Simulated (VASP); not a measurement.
# GaAs (F-43m) in VASP: notebook, part 2 of 2

VASP 6.6.1.

### Step 3. Dielectric tensor, r2SCAN (strain -3.0%)

INCAR reads:

```
  PREC = Accurate
  ENCUT = 520
  EDIFF = 1E-8
  ISMEAR = 0
  SIGMA = 0.01
  LREAL = False
  LASPH = True
  NELM = 80
  ALGO = Normal
  ISIF = 2
  LWAVE = False
  LCHARG = False
  METAGGA = R2SCAN
  LMIXTAU = True
  LCALCEPS = True
```

KPOINTS reads:

```
Automatic mesh
0
Gamma
  6 6 6
```

POSCAR reads:

```
GaAs
1.0
    0.0000000000      2.7480925426      2.7480925426
    2.7480925426      0.0000000000      2.7480925426
    2.7480925426      2.7480925426      0.0000000000
Ga As
1 1
Direct
    0.0000000000      0.0000000000      0.0000000000
    0.2500000000      0.2500000000      0.2500000000
```

Potentials or basis: VASP PAW PBE potentials, release 64 (Ga_d, As).

On the command line:

```sh
$ cat potpaw_PBE.64/Ga_d/POTCAR potpaw_PBE.64/As/POTCAR > POTCAR
$ mpirun -np 1 vasp_std > vasp.out
```

OUTCAR:

```text
PREC = Accurate
   ENCUT = 520
   EDIFF = 1E-8
   ISMEAR = 0
   LREAL = False
   LASPH = True
   NELM = 80
   ISIF = 2
   METAGGA = R2SCAN

 ion  position               nearest neighbor table
   1  0.000  0.000  0.000-   2 2.38   2 2.38   2 2.38   2 2.38
   2  0.250  0.250  0.250-   1 2.38   1 2.38   1 2.38   1 2.38

  LATTYP: Found a face centered cubic cell.
 ALAT       =     5.4961850852

  Lattice vectors:

 A1 = (   0.0000000000,   2.7480925426,   2.7480925426)
 A2 = (   2.7480925426,   0.0000000000,   2.7480925426)
 A3 = (   2.7480925426,   2.7480925426,   0.0000000000)

Analysis of symmetry for initial positions (statically):
=====================================================================
 Subroutine PRICEL returns:
 Original cell was already a primitive cell.

 Routine SETGRP: Setting up the symmetry group for a
 face centered cubic supercell.

 Subroutine GETGRP returns: Found 24 space group operations
 (whereof 24 operations were pure point group operations)
 out of a pool of 48 trial point group operations.

The static configuration has the point symmetry T_d .

Analysis of symmetry for dynamics (positions and initial velocities):
=====================================================================
 Subroutine PRICEL returns:
 Original cell was already a primitive cell.

 Routine SETGRP: Setting up the symmetry group for a
 face centered cubic supercell.

 Subroutine GETGRP returns: Found 24 space group operations
 (whereof 24 operations were pure point group operations)
 out of a pool of 48 trial point group operations.

The dynamic configuration has the point symmetry T_d .

[... 520 lines left out ...]
      5     -10.7672      2.00000
      6      -8.0412      2.00000
      7      -0.4909      2.00000
      8       2.4383      2.00000
      9       2.6991      2.00000
     10   10000.0000      0.00000
     11   10000.0000      0.00000
     12   10000.0000      0.00000
     13   10000.0000      0.00000

 [... further k-points ...]

------------------------ aborting loop because EDIFF is reached ----------------------------------------

            Ionic dipole moment: p[ion]=(     6.87023     6.87023     6.87023 ) |e| Angst

 Total electronic dipole moment: p[elc]=(     0.01467     0.01467     0.03531 ) |e| Angst

 MACROSCOPIC STATIC DIELECTRIC TENSOR (including local field effects)
 ------------------------------------------------------
          10.022044    -0.000000     0.000000
           0.000000    10.022044     0.000000
          -0.000000    -0.000000    10.022044
 ------------------------------------------------------

 PIEZOELECTRIC TENSOR (including local field effects) (e Angst)
          XX          YY          ZZ          XY          YZ          ZX
  --------------------------------------------------------------------------------
  x     0.00000    -0.00000    -0.00000    -0.00000    -1.94840     0.00000
  y     0.00000     0.00000     0.00000     0.00000     0.00000    -1.94840
  z     0.00000     0.00000     0.00000    -1.94840     0.00000     0.00000

 PIEZOELECTRIC TENSOR (including local field effects) (C/m^2)
          XX          YY          ZZ          XY          YZ          ZX
  --------------------------------------------------------------------------------
  x     0.00000    -0.00000    -0.00000    -0.00000    -0.75208     0.00000
  y     0.00000     0.00000     0.00000     0.00000     0.00000    -0.75208
  z     0.00000     0.00000     0.00000    -0.75208     0.00000     0.00000

 BORN EFFECTIVE CHARGES (including local field effects) (in |e|, cummulative output)
 ---------------------------------------------------------------------------------
 ion    1
    1     1.98381     0.00000     0.00000
    2     0.00000     1.98381    -0.00000
    3     0.00000    -0.00000     1.98381
 ion    2
    1    -1.98381     0.00000     0.00000
    2     0.00000    -1.98381     0.00000
    3    -0.00000     0.00000    -1.98381

  FORCE on cell =-STRESS in cart. coord.  units (eV):
  Direction    XX          YY          ZZ          XY          YZ          ZX
  --------------------------------------------------------------------------------------
  -------------------------------------------------------------------------------------
  Total        2.1632905      2.1632905      2.1632905      0.0000000      0.0000000     -0.0000000
  in kB       83.5028652     83.5028652     83.5028652      0.0000000      0.0000000     -0.0000000
  external PRESSURE =      83.5028652 kB  Pullay stress =       0.0000000 kB

 VOLUME and BASIS-vectors are now :
 -----------------------------------------------------------------------------
  energy-cutoff  :      520.00
  volume of cell :       41.51
      direct lattice vectors                 reciprocal lattice vectors
     0.000000000  2.748092543  2.748092543    -0.181944382  0.181944382  0.181944382
     2.748092543  0.000000000  2.748092543     0.181944382 -0.181944382  0.181944382
     2.748092543  2.748092543  0.000000000     0.181944382  0.181944382 -0.181944382

 POSITION                                       TOTAL-FORCE (eV/Angst)
 -----------------------------------------------------------------------------------
      0.00000      0.00000      0.00000         0.000000      0.000000      0.000000
      1.37405      1.37405      1.37405        -0.000000     -0.000000     -0.000000
 -----------------------------------------------------------------------------------
    total drift:                                0.000005      0.000005      0.000005

  FREE ENERGIE OF THE ION-ELECTRON SYSTEM (eV)
  ---------------------------------------------------
  free  energy   TOTEN  =       -26.9400071755 eV

  energy  without entropy=      -26.9400071755  energy(sigma->0) =      -26.94000718
```

stdout:

```text
POSCAR found type information on POSCAR GaAs
 POSCAR found :  2 types and       2 ions
 scaLAPACK will be used
 -----------------------------------------------------------------------------
|                                                                             |
[... 110 lines left out ...]
 p_tot=(  0.688E+01  0.690E+01  0.688E+01 )
dp_tot=(  0.511E-04  0.194E-01  0.554E-04 )  diag[e(oo)]=(    ---    9.43806    ---   )
 p_tot=(  0.688E+01  0.690E+01  0.688E+01 )
dp_tot=(  0.509E-04  0.198E-01  0.553E-04 )  diag[e(oo)]=(    ---    9.63950    ---   )
 p_tot=(  0.688E+01  0.691E+01  0.688E+01 )
dp_tot=(  0.508E-04  0.202E-01  0.552E-04 )  diag[e(oo)]=(    ---    9.79213    ---   )
 p_tot=(  0.688E+01  0.691E+01  0.688E+01 )
dp_tot=(  0.506E-04  0.204E-01  0.552E-04 )  diag
```

Wall time 22 min (1 thread of Intel Xeon 6975P-C (Granite Rapids), shared host); peak memory 0.31 GiB.

Results:

```
Band gap on the k mesh                  : 1.58 eV (least direct gap 1.70 eV)
Electronic dielectric tensor (diagonal) : 10.02
Born charges (mean of the diagonal)     : Ga +1.98; As -1.98 e
```

Electronic dielectric tensor:
```
10.02  0.00  0.00
 0.00 10.02  0.00
 0.00  0.00 10.02
```

Born effective charge tensors (e):
atom 1, Ga
```
1.98 0.00 0.00
0.00 1.98 0.00
0.00 0.00 1.98
```
atom 2, As
```
-1.98  0.00  0.00
 0.00 -1.98  0.00
 0.00  0.00 -1.98
```

Dipole moments of the cell (e·Å, modulo the quantum; the electronic one includes what the last applied field induces): ionic 6.870, 6.870, 6.870; electronic 0.015, 0.015, 0.035

Caveat: the cell differs from its parent crystal (strain -3.0%); the PAW data sets were made with another functional, which shifts forces and pressure a little. A k mesh can miss the band edges.

Follow-up:

The output of one of the VASP runs behind these results (GaAs, r2SCAN, 6×6×6 mesh) holds a warning:

```
One or more components of EFIELD_PEAD are too large for comfort. In
all probability, you are too near to the onset of Zener tunneling.
Possible SOLUTIONS:
) Choose a smaller electric field.
) Use a less dense grid of k-points.
```

The finite field is too strong for this gap and k mesh. Near the onset of Zener tunnelling the polarised state is no longer stable, and the response needn't be linear. A weaker field also needs a tight EDIFF, as the signal shrinks with it.

The run was repeated with this line in the INCAR, all else as before:

```
EFIELD_PEAD = 0.002 0.002 0.002
```

The warning no longer appears.

|  | first run | second run |
| --- | --- | --- |
| electronic dielectric constant, mean of the diagonal | 10.02 | 9.99 |
| largest Born charge in size, mean of the diagonal (e) | 1.98 | 2.00 |

Here the values hardly move, which could only be known by checking.

Both runs used VASP 6.6.1, the later one in a build with local bug fixes. The second took 14 min on one core of an Intel Xeon Platinum 8259CL, on a shared host.
